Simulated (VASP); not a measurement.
# GaN (F-43m) in VASP: notebook, part 2 of 3

VASP 6.6.1. Earlier steps stand in the parts before.

## 3. Band structure, r2SCAN

This run uses another cell than the first one, of 11.44 Å³/atom, 1.006 times its volume.

The input, INCAR:

```
SYSTEM = GaN
PREC = Accurate
ENCUT = 520
EDIFF = 1E-6
ISMEAR = 0
SIGMA = 0.02
LREAL = .FALSE.
LASPH = .TRUE.
NELM = 60
ALGO = Normal
ISIF = 2
LWAVE = .FALSE.
LCHARG = .FALSE.
METAGGA = R2SCAN
LMIXTAU = .TRUE.
NBANDS = 16
```

The input, KPOINTS:

```
Automatic mesh
0
G
  9 9 9
  0 0 0
```

The input, POSCAR:

```
GaN                                     
1.0
    0.0000000000      2.2535006100      2.2535006100
    2.2535006100      0.0000000000      2.2535006100
    2.2535006100      2.2535006100      0.0000000000
  Ga              N             
     1     1
Direct
     0.0000000000000000    0.0000000000000000    0.0000000000000000
     0.7500000000000000    0.7500000000000000    0.7500000000000000
```

The input, KPOINTS_OPT:

```
path GXWKGLUWLK,UX
10
line-mode
reciprocal
 0.0000000000  0.0000000000  0.0000000000  G
 0.5000000000  0.0000000000  0.5000000000  X

 0.5000000000  0.0000000000  0.5000000000  X
 0.5000000000  0.2500000000  0.7500000000  W

 0.5000000000  0.2500000000  0.7500000000  W
 0.3750000000  0.3750000000  0.7500000000  K

 0.3750000000  0.3750000000  0.7500000000  K
 0.0000000000  0.0000000000  0.0000000000  G

 0.0000000000  0.0000000000  0.0000000000  G
 0.5000000000  0.5000000000  0.5000000000  L

 0.5000000000  0.5000000000  0.5000000000  L
 0.6250000000  0.2500000000  0.6250000000  U

 0.6250000000  0.2500000000  0.6250000000  U
 0.5000000000  0.2500000000  0.7500000000  W

 0.5000000000  0.2500000000  0.7500000000  W
 0.5000000000  0.5000000000  0.5000000000  L

 0.5000000000  0.5000000000  0.5000000000  L
 0.3750000000  0.3750000000  0.7500000000  K

 0.6250000000  0.2500000000  0.6250000000  U
 0.5000000000  0.0000000000  0.5000000000  X
```

Potentials or basis: VASP PAW PBE potentials, release 64 (Ga_d, N).

Run with:

```sh
$ cat potpaw_PBE.64/Ga_d/POTCAR potpaw_PBE.64/N/POTCAR > POTCAR
$ mpirun -np 1 vasp_std > vasp.out
```

OUTCAR:

```text
SYSTEM = GaN
   PREC = Accurate
   ENCUT = 520
   EDIFF = 1E-6
   ISMEAR = 0
   LREAL = .FALSE.
   LASPH = .TRUE.
   NELM = 60
   ISIF = 2
   METAGGA = R2SCAN

 ion  position               nearest neighbor table
   1  0.000  0.000  0.000-   2 1.95   2 1.95   2 1.95   2 1.95
   2  0.750  0.750  0.750-   1 1.95   1 1.95   1 1.95   1 1.95

  LATTYP: Found a face centered cubic cell.
 ALAT       =     4.5070012200

  Lattice vectors:

 A1 = (   0.0000000000,   2.2535006100,   2.2535006100)
 A2 = (   2.2535006100,   0.0000000000,   2.2535006100)
 A3 = (   2.2535006100,   2.2535006100,   0.0000000000)

Analysis of symmetry for initial positions (statically):
=====================================================================
 Subroutine PRICEL returns:
 Original cell was already a primitive cell.

 Routine SETGRP: Setting up the symmetry group for a
 face centered cubic supercell.

 Subroutine GETGRP returns: Found 24 space group operations
 (whereof 24 operations were pure point group operations)
 out of a pool of 48 trial point group operations.

The static configuration has the point symmetry T_d .

Analysis of symmetry for dynamics (positions and initial velocities):
=====================================================================
 Subroutine PRICEL returns:
 Original cell was already a primitive cell.

 Routine SETGRP: Setting up the symmetry group for a
 face centered cubic supercell.

 Subroutine GETGRP returns: Found 24 space group operations
 (whereof 24 operations were pure point group operations)
 out of a pool of 48 trial point group operations.

The dynamic configuration has the point symmetry T_d .

 Subroutine INISYM returns: Found 24 space group operations
 (whereof 24 operations are pure point group operations),
 and found     1 'primitive' translations

----------------------------------------------------------------------------------------

                                     Primitive cell

  volume of cell :      22.8877

  direct lattice vectors                    reciprocal lattice vectors
     0.000000000  2.253500610  2.253500610    -0.221877020  0.221877020  0.221877020
     2.253500610  0.000000000  2.253500610     0.221877020 -0.221877020  0.221877020
     2.253500610  2.253500610  0.000000000     0.221877020  0.221877020 -0.221877020

  length of vectors
     3.186931125  3.186931125  3.186931125     0.384302272  0.384302272  0.384302272

  position of ions in fractional coordinates (direct lattice)
     0.000000000  0.000000000  0.000000000
     0.750000000  0.750000000  0.750000000

  ion indices of the primitive-cell ions
   primitive index   ion index
                 1           1
                 2           2

----------------------------------------------------------------------------------------

 KPOINTS: Automatic mesh

Automatic generation of k-mesh.
 Grid dimensions read from file:
 generate k-points for:    9    9    9

 Generating k-lattice:

  Cartesian coordinates                     Fractional coordinates (reciprocal lattice)
    -0.024653002  0.024653002  0.024653002     0.111111111  0.000000000  0.000000000
     0.024653002 -0.024653002  0.024653002     0.000000000  0.111111111  0.000000000
     0.024653002  0.024653002 -0.024653002     0.000000000  0.000000000  0.111111111

  Length of vectors
     0.042700252  0.042700252  0.042700252

  Shift w.r.t. Gamma in fractional coordinates (k-lattice)
     0.000000000  0.000000000  0.000000000

 Subroutine IBZKPT returns following result:
 ===========================================

 Found     35 irreducible k-points:

 Following reciprocal coordinates:
            Coordinates               Weight
  0.000000  0.000000  0.000000      1.000000
  0.111111  0.000000  0.000000      8.000000
  0.222222  0.000000  0.000000      8.000000
  0.333333  0.000000  0.000000      8.000000
  0.444444  0.000000  0.000000      8.000000
  0.111111  0.111111  0.000000      6.000000
[... 16 lines left out ...]
 -0.333333  0.333333  0.000000     12.000000
  0.444444  0.444444  0.000000      6.000000
 [... further k-points ...]
   k-points           NKPTS =     35   k-points in BZ     NKDIM =     35   number of bands    NBANDS=     16
   number of dos      NEDOS =    301   number of ions     NIONS =      2
   total plane-waves  NPLWV =  13824
   dimension x,y,z NGX =    24 NGY =   24 NGZ =   24
   dimension x,y,z NGXF=    48 NGYF=   48 NGZF=   48
   ions per type =               1   1
   NGX,Y,Z   is equivalent  to a cutoff of  12.52, 12.52, 12.52 a.u.
   NGXF,Y,Z  is equivalent  to a cutoff of  25.04, 25.04, 25.04 a.u.
 SYSTEM =  GaN
   PREC   = accura    normal or accurate (medium, high low for compatibility)
   ISTART =      0    job   : 0-new  1-cont  2-samecut
   ICHARG =      2    charge: 1-file 2-atom 10-const
   ISPIN  =      1    spin polarized calculation?
   LNONCOLLINEAR =      F non collinear calculations
   LSORBIT =      F    spin-orbit coupling
   LASPH  =      T    aspherical Exc in radial PAW
   ENCUT  =  520.0 eV  38.22 Ry    6.18 a.u.   5.93  5.93  5.93*2*pi/ulx,y,z
   NELM   =     60;   NELMIN=  2; NELMDL= -5     # of ELM steps
   EDIFF  = 0.1E-05   stopping-criterion for ELM
   LREAL  =      F    real-space projection
[... 11 lines left out ...]
   EMIN   =  10.00;   EMAX   =-10.00  energy-range for DOS
   EFERMI =   0.00;   METHOD = LEGACY
   ISMEAR =     0;   SIGMA  =   0.02  broadening in eV -4-tet -1-fermi 0-gaus
   EFERMI_NEDOS =   21; number of points for ismear=-14 and -15
   IALGO  =     38    algorithm
   IMIX   =      4    mixing-type and parameters
     AMIX     =   0.40;   BMIX     =  1.00
     AMIX_MAG =   1.60;   BMIX_MAG =  1.00
  volume/ion in A,a.u.               =      11.44        77.23
  Fermi-wavevector in a.u.,A,eV,Ry     =   1.511117  2.855596 31.068543  2.283473
  Thomas-Fermi vector in A             =   2.621216
   LORBIT       =      0    0 simple, 1 ext, 2 COOP (PROOUT), +10 PAW based schemes
   METAGGA = R2SCAN    functional components
   LHFCALC =     F    Hartree Fock is set to
   AEXX    =    0.0000 exact exchange contribution
   IVDW    =     0    specifies the selected vdW correction
   LEPSILON=     F    determine dielectric tensor
   LRPA    =     F    only Hartree local field effects (RPA)
 non-spin polarized calculation
 Gauss-broadening in eV      SIGMA  =   0.02
  energy-cutoff  :      520.00
  volume of cell :       22.89
 maximum number of plane-waves:       628
   NGX = 11   NGY = 11   NGZ = 11

 number of electron      18.0000004 magnetization

 Free energy of the ion-electron system (eV)
  ---------------------------------------------------
  ext. energy  EPLUGINS =         0.00000000
  ---------------------------------------------------
  free energy    TOTEN  =       -21.89683174 eV

  energy without entropy =      -21.89683174  energy(sigma->0) =      -21.89683174

 E-fermi :   5.1901     XC(G=0): -12.6347

 val. band max:        5.0163777787   @ k =   0.0000   0.0000   0.0000
 cond. band min:       7.1357067144   @ k =   0.0000   0.0000   0.0000
 fundamental gap:      2.1193289357
 Fermi energy:         5.1901420873

 k-point     1 :       0.0000    0.0000    0.0000
  band No.  band energies     occupation
      1     -11.7140      2.00000
      2      -8.8141      2.00000
      3      -8.8141      2.00000
      4      -8.8141      2.00000
      5      -8.4636      2.00000
      6      -8.4636      2.00000
[... 8 lines left out ...]
     15      24.7422      0.00000
     16      24.7422      0.00000

 k-point     2 :       0.1111    0.0000    0.0000
  band No.  band energies     occupation
      1     -11.5787      2.00000
      2      -8.7968      2.00000
      3      -8.7968      2.00000
      4      -8.7631      2.00000
      5      -8.4649      2.00000
      6      -8.4649      2.00000
[... 8 lines left out ...]
     15      23.1808      0.00000
     16      23.3028      0.00000
[... 387 lines left out ...]
      5      -8.4448      2.00000
      6      -6.8769      2.00000
[... 8 lines left out ...]
     15      24.8339      0.00000
     16      29.0241      0.00000

 k-point    24 :       0.4444    0.4444    0.0000
  band No.  band energies     occupation
      1     -10.5451      2.00000
      2      -8.6951      2.00000
      3      -8.5079      2.00000
      4      -8.5079      2.00000
      5      -8.3867      2.00000
      6      -7.0948      2.00000
[... 8 lines left out ...]
     15      27.9091      0.00000
     16      30.0118      0.00000

 [... further k-points ...]

------------------------ aborting loop because EDIFF is reached ----------------------------------------

  FORCE on cell =-STRESS in cart. coord.  units (eV):
  Direction    XX          YY          ZZ          XY          YZ          ZX
  --------------------------------------------------------------------------------------
  -------------------------------------------------------------------------------------
  Total       -0.0115849     -0.0115849     -0.0115849      0.0000000      0.0000000     -0.0000000
  in kB       -0.8109593     -0.8109593     -0.8109593      0.0000000      0.0000000     -0.0000000
  external PRESSURE =      -0.8109593 kB  Pullay stress =       0.0000000 kB

 VOLUME and BASIS-vectors are now :
 -----------------------------------------------------------------------------
  energy-cutoff  :      520.00
  volume of cell :       22.89
      direct lattice vectors                 reciprocal lattice vectors
     0.000000000  2.253500610  2.253500610    -0.221877020  0.221877020  0.221877020
     2.253500610  0.000000000  2.253500610     0.221877020 -0.221877020  0.221877020
     2.253500610  2.253500610  0.000000000     0.221877020  0.221877020 -0.221877020

 POSITION                                       TOTAL-FORCE (eV/Angst)
 -----------------------------------------------------------------------------------
      0.00000      0.00000      0.00000         0.000000      0.000000      0.000000
      3.38025      3.38025      3.38025        -0.000000     -0.000000     -0.000000
 -----------------------------------------------------------------------------------
    total drift:                               -0.000009     -0.000009     -0.000009

  FREE ENERGIE OF THE ION-ELECTRON SYSTEM (eV)
  ---------------------------------------------------
  free  energy   TOTEN  =       -21.8968317404 eV

  energy  without entropy=      -21.8968317404  energy(sigma->0) =      -21.89683174
```

Run time: 72 s. Hardware: 1 thread of Intel Xeon Platinum 8375C at 2.90GHz (Ice Lake), shared host; peak memory 0.15 GiB.

Results:

```
Free energy             : -21.8968 eV
Pressure                : -0.1 GPa
Band gap on the k mesh  : 2.12 eV, direct
Band gap along the path : 2.12 eV, direct
```

Levels at the corners of the path, in eV from the valence-band top:
| point | band 7 | band 8 | band 9 | band 10 | band 11 | band 12 |
| --- | --- | --- | --- | --- | --- | --- |
| Γ | 0.00 | 0.00 | 0.00 | 2.12 | 11.00 | 11.00 |
| X | -6.22 | -2.78 | -2.78 | 3.77 | 7.24 | 12.58 |
| X | -6.22 | -2.78 | -2.78 | 3.77 | 7.24 | 12.58 |
| W | -5.77 | -3.79 | -3.70 | 6.72 | 9.10 | 10.95 |
| W | -5.77 | -3.79 | -3.70 | 6.72 | 9.10 | 10.95 |
| K | -5.94 | -4.34 | -2.24 | 5.46 | 8.52 | 11.89 |
| K | -5.94 | -4.34 | -2.24 | 5.46 | 8.52 | 11.89 |
| Γ | 0.00 | 0.00 | 0.00 | 2.12 | 11.00 | 11.00 |
| Γ | 0.00 | 0.00 | 0.00 | 2.12 | 11.00 | 11.00 |
| L | -7.16 | -1.00 | -1.00 | 5.16 | 9.44 | 11.00 |
| L | -7.16 | -1.00 | -1.00 | 5.16 | 9.44 | 11.00 |
| U | -5.94 | -4.34 | -2.24 | 5.46 | 8.52 | 11.89 |
| U | -5.94 | -4.34 | -2.24 | 5.46 | 8.52 | 11.89 |
| W | -5.77 | -3.79 | -3.70 | 6.72 | 9.10 | 10.95 |
| W | -5.77 | -3.79 | -3.70 | 6.72 | 9.10 | 10.95 |
| L | -7.16 | -1.00 | -1.00 | 5.16 | 9.44 | 11.00 |
| L | -7.16 | -1.00 | -1.00 | 5.16 | 9.44 | 11.00 |
| K | -5.94 | -4.34 | -2.24 | 5.46 | 8.52 | 11.89 |
| U | -5.94 | -4.34 | -2.24 | 5.46 | 8.52 | 11.89 |
| X | -6.22 | -2.78 | -2.78 | 3.77 | 7.24 | 12.58 |

Caveat: the PAW data sets were made with another functional, which shifts forces and pressure a little.

## 4. Band structure, PBE

This run uses another cell than the first one, of 11.76 Å³/atom, 1.034 times its volume.

The input, POSCAR:

```
GaN                                     
1.0
    0.0000000000      2.2740919024      2.2740919024
    2.2740919024     -0.0000000000      2.2740919024
    2.2740919024      2.2740919024      0.0000000000
  Ga              N             
     1     1
Direct
     0.0000000000000000    0.0000000000000000    0.0000000000000000
     0.7500000000000000    0.7500000000000000    0.7500000000000000
```

The input, INCAR.step1:

```
PREC     = Accurate       # precision mode
ENCUT    = 520            # plane-wave cutoff, eV
EDIFF    = 1E-7           # SCF threshold, eV
ISMEAR   = 0              # smearing method
SIGMA    = 0.02           # smearing width, eV
LREAL    = False          # projectors in reciprocal space
LASPH    = True           # aspherical terms in the spheres
NELM     = 100            # most SCF steps
ALGO     = Normal         # electronic algorithm
ISIF     = 2              # what is computed and relaxed
LWAVE    = False          # write WAVECAR
LCHARG   = True           # write CHGCAR
GGA      = PE             # functional
NBANDS   = 16             # bands
```

The input, KPOINTS.step1:

```
Automatic mesh
0
Gamma
  9 9 9
```

The input, INCAR.step2:

```
PREC     = Accurate       # precision mode
ENCUT    = 520            # plane-wave cutoff, eV
EDIFF    = 1E-7           # SCF threshold, eV
ISMEAR   = 0              # smearing method
SIGMA    = 0.05           # smearing width, eV
LREAL    = False          # projectors in reciprocal space
LASPH    = True           # aspherical terms in the spheres
NELM     = 100            # most SCF steps
ALGO     = Normal         # electronic algorithm
ISIF     = 2              # what is computed and relaxed
LWAVE    = False          # write WAVECAR
LCHARG   = False          # write CHGCAR
GGA      = PE             # functional
NBANDS   = 16             # bands
ICHARG   = 11             # starting density
```

The input, KPOINTS.step2:

```
path GXWKGLUWLK,UX
15
line-mode
reciprocal
 0.0000000000  0.0000000000  0.0000000000  G
 0.5000000000  0.0000000000  0.5000000000  X

 0.5000000000  0.0000000000  0.5000000000  X
 0.5000000000  0.2500000000  0.7500000000  W

 0.5000000000  0.2500000000  0.7500000000  W
 0.3750000000  0.3750000000  0.7500000000  K

 0.3750000000  0.3750000000  0.7500000000  K
 0.0000000000  0.0000000000  0.0000000000  G

 0.0000000000  0.0000000000  0.0000000000  G
 0.5000000000  0.5000000000  0.5000000000  L

 0.5000000000  0.5000000000  0.5000000000  L
 0.6250000000  0.2500000000  0.6250000000  U

 0.6250000000  0.2500000000  0.6250000000  U
 0.5000000000  0.2500000000  0.7500000000  W

 0.5000000000  0.2500000000  0.7500000000  W
 0.5000000000  0.5000000000  0.5000000000  L

 0.5000000000  0.5000000000  0.5000000000  L
 0.3750000000  0.3750000000  0.7500000000  K

 0.6250000000  0.2500000000  0.6250000000  U
 0.5000000000  0.0000000000  0.5000000000  X
```

Run with:

```sh
$ cat potpaw_PBE.64/Ga_d/POTCAR potpaw_PBE.64/N/POTCAR > POTCAR
$ cp INCAR.step1 INCAR
$ cp KPOINTS.step1 KPOINTS
$ mpirun -np 1 vasp_std > vasp.out
$ cp INCAR.step2 INCAR
$ cp KPOINTS.step2 KPOINTS
$ mpirun -np 1 vasp_std > vasp.out
```

It took 26 s on 1 thread of Intel Xeon Platinum 8488C (Sapphire Rapids), shared host; peak memory 0.17 GiB.

It converged, with:

| Item | Value |
| --- | --- |
| Band gap on the k mesh | 1.55 eV, direct |
| Band gap along the path | 1.55 eV, direct |

Levels at the corners of the path, in eV from the valence-band top:
| point | band 5 | band 6 | band 7 | band 8 | band 9 | band 10 | band 11 | band 12 | band 13 | band 14 |
| --- | --- | --- | --- | --- | --- | --- | --- | --- | --- | --- |
| Γ | -13.13 | -13.13 | 0.00 | 0.00 | 0.00 | 1.55 | 10.13 | 10.13 | 10.13 | 17.24 |
| X | -13.06 | -11.45 | -6.01 | -2.61 | -2.61 | 3.34 | 6.50 | 11.52 | 13.67 | 13.67 |
| X | -13.06 | -11.45 | -6.01 | -2.61 | -2.61 | 3.34 | 6.50 | 11.52 | 13.67 | 13.67 |
| W | -13.12 | -11.19 | -5.60 | -3.57 | -3.51 | 6.16 | 8.10 | 10.05 | 11.01 | 14.94 |
| W | -13.12 | -11.19 | -5.60 | -3.57 | -3.51 | 6.16 | 8.10 | 10.05 | 11.01 | 14.94 |
| K | -13.09 | -11.31 | -5.76 | -4.11 | -2.10 | 4.95 | 7.64 | 10.89 | 12.60 | 13.35 |
| K | -13.09 | -11.31 | -5.76 | -4.11 | -2.10 | 4.95 | 7.64 | 10.89 | 12.60 | 13.35 |
| Γ | -13.13 | -13.13 | 0.00 | 0.00 | 0.00 | 1.55 | 10.13 | 10.13 | 10.13 | 17.24 |
| Γ | -13.13 | -13.13 | 0.00 | 0.00 | 0.00 | 1.55 | 10.13 | 10.13 | 10.13 | 17.24 |
| L | -13.08 | -11.88 | -6.86 | -0.93 | -0.93 | 4.45 | 8.59 | 10.22 | 10.22 | 15.40 |
| L | -13.08 | -11.88 | -6.86 | -0.93 | -0.93 | 4.45 | 8.59 | 10.22 | 10.22 | 15.40 |
| U | -13.09 | -11.31 | -5.76 | -4.11 | -2.10 | 4.95 | 7.64 | 10.89 | 12.60 | 13.35 |
| U | -13.09 | -11.31 | -5.76 | -4.11 | -2.10 | 4.95 | 7.64 | 10.89 | 12.60 | 13.35 |
| W | -13.12 | -11.19 | -5.60 | -3.57 | -3.51 | 6.16 | 8.10 | 10.05 | 11.01 | 14.94 |
| W | -13.12 | -11.19 | -5.60 | -3.57 | -3.51 | 6.16 | 8.10 | 10.05 | 11.01 | 14.94 |
| L | -13.08 | -11.88 | -6.86 | -0.93 | -0.93 | 4.45 | 8.59 | 10.22 | 10.22 | 15.40 |
| L | -13.08 | -11.88 | -6.86 | -0.93 | -0.93 | 4.45 | 8.59 | 10.22 | 10.22 | 15.40 |
| K | -13.09 | -11.31 | -5.76 | -4.11 | -2.10 | 4.95 | 7.64 | 10.89 | 12.60 | 13.35 |
| U | -13.09 | -11.31 | -5.76 | -4.11 | -2.10 | 4.95 | 7.64 | 10.89 | 12.60 | 13.35 |
| X | -13.06 | -11.45 | -6.01 | -2.61 | -2.61 | 3.34 | 6.50 | 11.52 | 13.67 | 13.67 |

Caveat: the log is that of the step along the path at fixed density, whose energy, stress, charges and moments have no meaning.

(Part 2 of 3 ends here.)
